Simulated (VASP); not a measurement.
Write the native input for VASP 6.6.1 that does the following.

| Item | Value |
| --- | --- |
| Task | dielectric tensor |
| Functional | r2SCAN |
| Potentials or basis | VASP PAW PBE potentials, release 64 (B, N) |
| Cutoff | 520 eV |
| k mesh | 9 × 9 × 6 |
| Occupations | gaussian, width 0.01 eV |
| Spin | no spin polarisation |
| Dipole correction | no |
| Further INCAR settings | ALGO = Normal; EDIFF = 1e-08 |

The structure of BN lies in POSCAR:

```
BN
1.0
    2.4913353523      0.0000000000      0.0000000000
   -1.2456676762      2.1575597044      0.0000000000
    0.0000000000      0.0000000000      4.0010591823
B N
2 2
Direct
    0.0000000000      0.0000000000      0.0000000000
    0.0000000000      0.0000000000      0.5000000000
    0.3333333333      0.6666666667      0.2500000000
    0.6666666667      0.3333333333      0.7500000000
```

One way to write it, as run:

INCAR

```
SYSTEM = BN
PREC = Accurate ; ENCUT = 520
EDIFF = 1E-8 ; ISMEAR = 0
SIGMA = 0.01 ; LREAL = .False.
LASPH = .True. ; NELM = 80
ALGO = Normal ; ISIF = 2
LWAVE = .False. ; LCHARG = .False.
METAGGA = R2SCAN ; LMIXTAU = .True.
LCALCEPS = .True.
```

KPOINTS

```
regular mesh
0
Gamma
  9 9 6
  0 0 0
```

Potentials or basis: VASP PAW PBE potentials, release 64 (B, N).

Launch:

```sh
$ cat potpaw_PBE.64/B/POTCAR potpaw_PBE.64/N/POTCAR > POTCAR
$ mpirun -np 1 vasp_std > vasp.out
```

Results of the run:

* Band gap on the k mesh: 1.85 eV (least direct gap 5.67 eV)
* Electronic dielectric tensor (diagonal): 7.66, 7.66, 8.58
* Born charges (mean of the diagonal): B +3.61; N -3.61 e

Wall time 26 min on 1 thread of Intel(R) Xeon(R) Platinum 8259CL CPU @ 2.50GHz (Skylake/Cascade Lake), on a shared host, peak memory 0.29 GiB.

Refining the calculation:

The output of the VASP run above holds a warning:

```
One or more components of EFIELD_PEAD are too large for comfort. In
all probability, you are too near to the onset of Zener tunneling.
Possible SOLUTIONS:
) Choose a smaller electric field.
) Use a less dense grid of k-points.
```

The finite field is too strong for this gap and k mesh. Near the onset of Zener tunnelling the polarised state is no longer stable, and the response needn't be linear. A weaker field also needs a tight EDIFF, as the signal shrinks with it.

So the calculation was run again with this line in the INCAR, and nothing else changed:

```
EFIELD_PEAD = 0.002 0.002 0.002
```

The warning no longer appears.

|  | first run | second run |
| --- | --- | --- |
| electronic dielectric constant, mean of the diagonal | 7.97 | 7.85 |
| largest Born charge in size, mean of the diagonal (e) | 3.61 | 3.52 |

With the change the largest Born charge falls by 0.09 e and the dielectric constant falls by 0.12 (1.5 %). The weaker field's signal is nearer the noise of the electronic convergence, so the difference is a guide to the uncertainty rather than a correction.

Both runs used VASP 6.6.1, the later one in a build with local bug fixes that don't change this comparison. The second took 9.0 min on one core of an Intel Xeon 6975P-C, on a shared host.
